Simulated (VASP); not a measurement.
# VASP on Fe2O3 (Hematite): levels and jobs varied, part 5 of 5

How do the results for Fe2O3 (Hematite) move with the method? The start is a cell from a database of measured crystal structures.

VASP 6.6.1, plane waves and PAW; the level of theory is named at each step.

So far, pressure (GPa): step 2 (reference run, PBE) -4.24; step 3 (full relaxation (PBE + D2, through ASE), changed input, PBE with D2) 0.0380; step 4 (relaxing cell and atoms (optB86b-vdW + U, through ASE)) -0.0165.

### Step 5. Relaxing cell and atoms (PBE + TS/HI)

This step: PBE with TS/HI, spin-polarised from a ferromagnetic start; plane waves and PAW (Fe, O) (VASP 6.6.1).

Properties are meant for the cell that this level of theory prefers, so cell and atoms are relaxed first (ISIF = 3) until forces and stress are small; EDIFFG sets the threshold. TS with iterative Hirshfeld partitioning suits ionic solids better than plain TS.

The input, INCAR:

```
SYSTEM = Fe2O3
PREC = Accurate
ENCUT = 520
EDIFF = 1E-06
NELM = 100
ISMEAR = 0
SIGMA = 0.05
LREAL = .FALSE.
ALGO = Normal
GGA = PE
IVDW = 21
NBANDS = 49
ISPIN = 2
MAGMOM = 3 3 3 3 0 0 0 0 0 0
LMAXMIX = 4
LORBIT = 11
LWAVE = .FALSE.
LCHARG = .FALSE.
KPAR = 4
IBRION = 2
NSW = 60
ISIF = 3
EDIFFG = -0.01
```

The input, POSCAR:

```
Fe2O3
1.0
    2.5190000000      1.4543453281      4.5906666667
   -2.5190000000      1.4543453281      4.5906666667
    0.0000000000     -2.9086906562      4.5906666667
Fe O
4 6
Direct
    0.3553000000      0.3553000000      0.3553000000
    0.1447000000      0.1447000000      0.1447000000
    0.6447000000      0.6447000000      0.6447000000
    0.8553000000      0.8553000000      0.8553000000
    0.5559000000      0.2500000000      0.9441000000
    0.2500000000      0.9441000000      0.5559000000
    0.9441000000      0.5559000000      0.2500000000
    0.4441000000      0.7500000000      0.0559000000
    0.7500000000      0.0559000000      0.4441000000
    0.0559000000      0.4441000000      0.7500000000
```

The input, KPOINTS:

```
Automatic mesh
0
Gamma
7 7 7
0 0 0
```

Potentials, in the order of the species: Fe and O (PBE family, release 64).

Command:

```console
$ mpirun -np 4 vasp_std
```

Some long numbers in the logs are rounded to 6 decimals here.

The log of the run:

```text
[... set-up lines as in an earlier step ...]
 entering main loop
       N       E                     dE             d eps       ncg     rms          rms(c)
DAV:   1     0.805500959578E+03    0.80550E+03   -0.30985E+04  8624   0.165E+03
DAV:   2     0.438499727356E+02   -0.76165E+03   -0.69313E+03  9000   0.427E+02
DAV:   3    -0.875978680560E+02   -0.13145E+03   -0.12121E+03 10131   0.195E+02
DAV:   4    -0.946461009427E+02   -0.70482E+01   -0.69579E+01 10528   0.486E+01
[...]
DAV:  18    -0.735730819725E+02   -0.13533E-04   -0.10486E-04 13120   0.111E-01    0.155E-02
DAV:  19    -0.735730832771E+02   -0.13046E-05   -0.22321E-05 12489   0.362E-02    0.143E-02
DAV:  20    -0.735730830589E+02    0.21825E-06   -0.18044E-06  5735   0.153E-02
 augmentation electrons   67.996895
 total        electrons   67.996895
 augmentation electrons -4.906975420847356E-003
 total        electrons -4.906975420847356E-003
 augmentation electrons   80.460829
 total        electrons   80.460829
 augmentation electrons   72.589634
 total        electrons   72.589634
 augmentation electrons   20.301566
 soft         electrons   47.695329
 total        electrons   67.996895
 augmentation electrons   9.989298
 soft         electrons   3.811162
 total        electrons   13.800460
 Hirshfeld-I algorithm:
 translations:           2           2           2
 H-I iteration:           1
 atom:           1   1.435446       1.404692317741274E-002
 atom:           2   1.435446       1.404692317744138E-002
 atom:           3   1.435446       1.404692317735878E-002
 atom:           4   1.435446       1.404692317738454E-002
 atom:           5 -0.956964      -9.364615451447178E-003
 atom:           6 -0.956964      -9.364615451527447E-003
 atom:           7 -0.956964      -9.364615451773584E-003
 atom:           8 -0.956964      -9.364615451505465E-003
 atom:           9 -0.956964      -9.364615451500136E-003
 atom:          10 -0.956964      -9.364615451843639E-003
 H-I iteration:           2
 atom:           1   1.443354       7.907972951156417E-003
 atom:           2   1.443354       7.907972951165743E-003
 atom:           3   1.443354       7.907972951134212E-003
 atom:           4   1.443354       7.907972951136655E-003
 atom:           5 -0.962236      -5.271981967361339E-003
 atom:           6 -0.962236      -5.271981967397199E-003
 atom:           7 -0.962236      -5.271981967517547E-003
 atom:           8 -0.962236      -5.271981967390760E-003
 atom:           9 -0.962236      -5.271981967380213E-003
 atom:          10 -0.962236      -5.271981967545858E-003
 H-I iteration:           3
 atom:           1   1.447803       4.449031693385619E-003
 atom:           2   1.447803       4.449031693385397E-003
 atom:           3   1.447803       4.449031693375849E-003
 atom:           4   1.447803       4.449031693380512E-003
 atom:           5 -0.965202      -2.966021128888441E-003
[...]
atom:           3   1.417362       4.811345623737528E-003
 atom:           4   1.417362       4.811345623744856E-003
 atom:           5 -0.944908      -3.207563749140663E-003
 atom:           6 -0.944908      -3.207563749147213E-003
 atom:           7 -0.944908      -3.207563749150100E-003
 atom:           8 -0.944908      -3.207563749165199E-003
 atom:           9 -0.944908      -3.207563749173858E-003
 atom:          10 -0.944908      -3.207563749182407E-003
 H-I iteration:           5
 atom:           1   1.420391       3.029143699009751E-003
 atom:           2   1.420391       3.029143699008419E-003
 atom:           3   1.420391       3.029143699009751E-003
 atom:           4   1.420391       3.029143699005310E-003
 atom:           5 -0.946927      -2.019429132660178E-003
 atom:           6 -0.946927      -2.019429132667505E-003
 atom:           7 -0.946927      -2.019429132666839E-003
 atom:           8 -0.946927      -2.019429132674500E-003
 atom:           9 -0.946927      -2.019429132681938E-003
 atom:          10 -0.946927      -2.019429132682160E-003
 H-I iteration:           6
 atom:           1   1.422298       1.906779099299705E-003
 atom:           2   1.422298       1.906779099300593E-003
 atom:           3   1.422298       1.906779099297706E-003
 atom:           4   1.422298       1.906779099298817E-003
 atom:           5 -0.948199      -1.271186066195695E-003
 atom:           6 -0.948199      -1.271186066196694E-003
 atom:           7 -0.948199      -1.271186066201357E-003
 atom:           8 -0.948199      -1.271186066200469E-003
 atom:           9 -0.948199      -1.271186066194696E-003
 atom:          10 -0.948199      -1.271186066207797E-003
 H-I iteration:           7
 atom:           1   1.423498       1.200148927512190E-003
 atom:           2   1.423498       1.200148927514189E-003
 atom:           3   1.423498       1.200148927511302E-003
 atom:           4   1.423498       1.200148927514411E-003
 atom:           5 -0.948999      -8.000992849993560E-004
 atom:           6 -0.948999      -8.000992850104582E-004
 atom:           7 -0.948999      -8.000992850077937E-004
 atom:           8 -0.948999      -8.000992850046851E-004
 atom:           9 -0.948999      -8.000992850147881E-004
 atom:          10 -0.948999      -8.000992850151212E-004
 H-I iteration:           8
 atom:           1   1.424253       7.553376622448926E-004
 atom:           2   1.424253       7.553376622468910E-004
 atom:           3   1.424253       7.553376622455588E-004
 atom:           4   1.424253       7.553376622477792E-004
 atom:           5 -0.949502      -5.035584414984084E-004
 atom:           6 -0.949502      -5.035584414917471E-004
 atom:           7 -0.949502      -5.035584414979644E-004
 atom:           8 -0.949502      -5.035584415027383E-004
 atom:           9 -0.949502      -5.035584414938565E-004
 atom:          10 -0.949502      -5.035584415002958E-004
 H-I iteration:           9
 atom:           1   1.424729       4.753670234503016E-004
 atom:           2   1.424729       4.753670234467489E-004
 atom:           3   1.424729       4.753670234505236E-004
 atom:           4   1.424729       4.753670234460827E-004
 atom:           5 -0.949819      -3.169113489668307E-004
 atom:           6 -0.949819      -3.169113489642772E-004
 atom:           7 -0.949819      -3.169113489640552E-004
 atom:           8 -0.949819      -3.169113489683850E-004
 atom:           9 -0.949819      -3.169113489647213E-004
 atom:          10 -0.949819      -3.169113489653874E-004
```

Run time: 8.9 min. Hardware: 4 MPI ranks of Intel Xeon 6975P-C (Granite Rapids), shared host.

The run was stopped at its time limit, by a STOPCAR file.

By then 2 ionic steps had been finished.

More ranks or a longer limit would be the way on, or going on from the last geometry.

### Step 6. Outcome

| Property | Result |
| --- | --- |
| pressure (PBE, 7×7×7 mesh, ferromagnetic start) | -4.24 GPa |
| moment of the cell (PBE, 7×7×7 mesh, ferromagnetic start) | 13.8 μB |
| largest site moment (PBE, 7×7×7 mesh, ferromagnetic start) | 3.12 μB on Fe1 |
| relaxed volume (optB86b-vdW + U, 7×7×7 mesh, cell compressed, antiferromagnetic start) | 9.994 Å³/atom |
| relaxed conventional cell a, b, c (optB86b-vdW + U, 7×7×7 mesh, cell compressed, antiferromagnetic start) | 5.017, 5.017, 13.753 Å; angles 90.0, 90.0, 120.0° |
| space group after relaxing, within 0.02 Å (held by the run) (optB86b-vdW + U, 7×7×7 mesh, cell compressed, antiferromagnetic start) | R-3c (No. 167) |

**Reading.** Total energies from different functionals or data sets have different zeros and can't be compared. Reference run: Of the spin moment in the PAW sphere by atom, the largest in size is 3.12 μB, on Fe1. Full relaxation (PBE + D2, through ASE), changed input: The cell shrank by 14.6 % in volume. First to last step the energy falls by 1.116 eV; the largest move, 0.12 Å, is that of Fe2 and 3 other atoms alike. Full relaxation (PBE + D2, through ASE), changed input: Of the spin moment in the PAW sphere by atom, the largest in size is 0.946 μB, on Fe1. Relaxing cell and atoms (optB86b-vdW + U, cell compressed, through ASE): The cell grew by 12.6 % in volume. From the first step to the last the energy fell by 0.924 eV, and the largest move was 0.008 Å (O5 and 5 other atoms alike). Relaxing cell and atoms (optB86b-vdW + U, cell compressed, through ASE): Of the spin moment in the PAW sphere by atom, the largest in size is -3.79 μB, on Fe1. Semilocal functionals usually underestimate gaps. A metal found without U or exact exchange in such a compound may be an artefact of the functional and of the small cell. Only the typed magnetic starts were tried, so the magnetic ground state may differ and with it the other results. No search among competing phases was made, and a listed structure need not be the one stable at ambient conditions. All values are for a static lattice at zero temperature.

### Rerun: LASPH was left off

The main run discussed here is from an earlier part, so its input isn't shown above.

The input of the run of Fe2O3 at PBE doesn't set LASPH, which is off by default. Inside the PAW spheres, exchange and correlation then miss part of what the density's non-spherical shape contributes. That usually matters most for d and f shells, such as those of Fe, and VASP doesn't warn of it.

The rerun turns LASPH on. Its thresholds are tighter too, and the first input is also run with tightened thresholds, to tell their effect from the setting's. Changes to INCAR:

```diff
-EDIFF = 1E-06
+EDIFF = 1E-08
-NELM = 100
+NELM = 300
+LASPH = .TRUE.
```

The runs side by side:

| run | LASPH | pressure (GPa) | moment of the cell (μB) | largest atomic moment (μB) | wall time |
| --- | --- | --- | --- | --- | --- |
| first run | off | -4.24 | 13.793 | 3.125 | 2.2 min |
| tighter thresholds | off | -4.26 | 13.791 | 3.125 | 3.9 min |
| rerun | on | -4.85 | 13.542 | 3.079 | 3.8 min |

The first run was on 4 MPI ranks of Intel Xeon 6975P-C (Granite Rapids), shared host. The new runs used another build of VASP 6.6.1, on 4 MPI ranks of AMD EPYC (Zen 3) in a virtual machine, shared host.

Other runs of this study shared this setting, and were rerun too:

| run | quantity | first | rerun | wall time, on various hosts |
| --- | --- | --- | --- | --- |
| PBE with D2 cell relaxation | largest atomic moment (μB) | 0.946 | 0.937 | 17 min (4 ranks) → 10 min (8 ranks) |

The pressure goes from -4.24 to -4.85 GPa. The new values replace the first ones. The other numbers above are still those of the first settings.

[Lines on the potential files, build, host, timing and source positions are cut from VASP's logs without a mark.]

[Logs are printed without paths, hosts, clocks, repeated set-up lines and the standing remarks that a program may print on its own settings, such as how far it seeks lower states.]

[Hosts, paths, dates, database ids (printed as entryN), source tags and the programs' standing remarks are cut or masked in the printed files.]

[In band tables of VASP the shares of atoms and orbitals are scaled to a sum of 1 inside the atoms' spheres.]
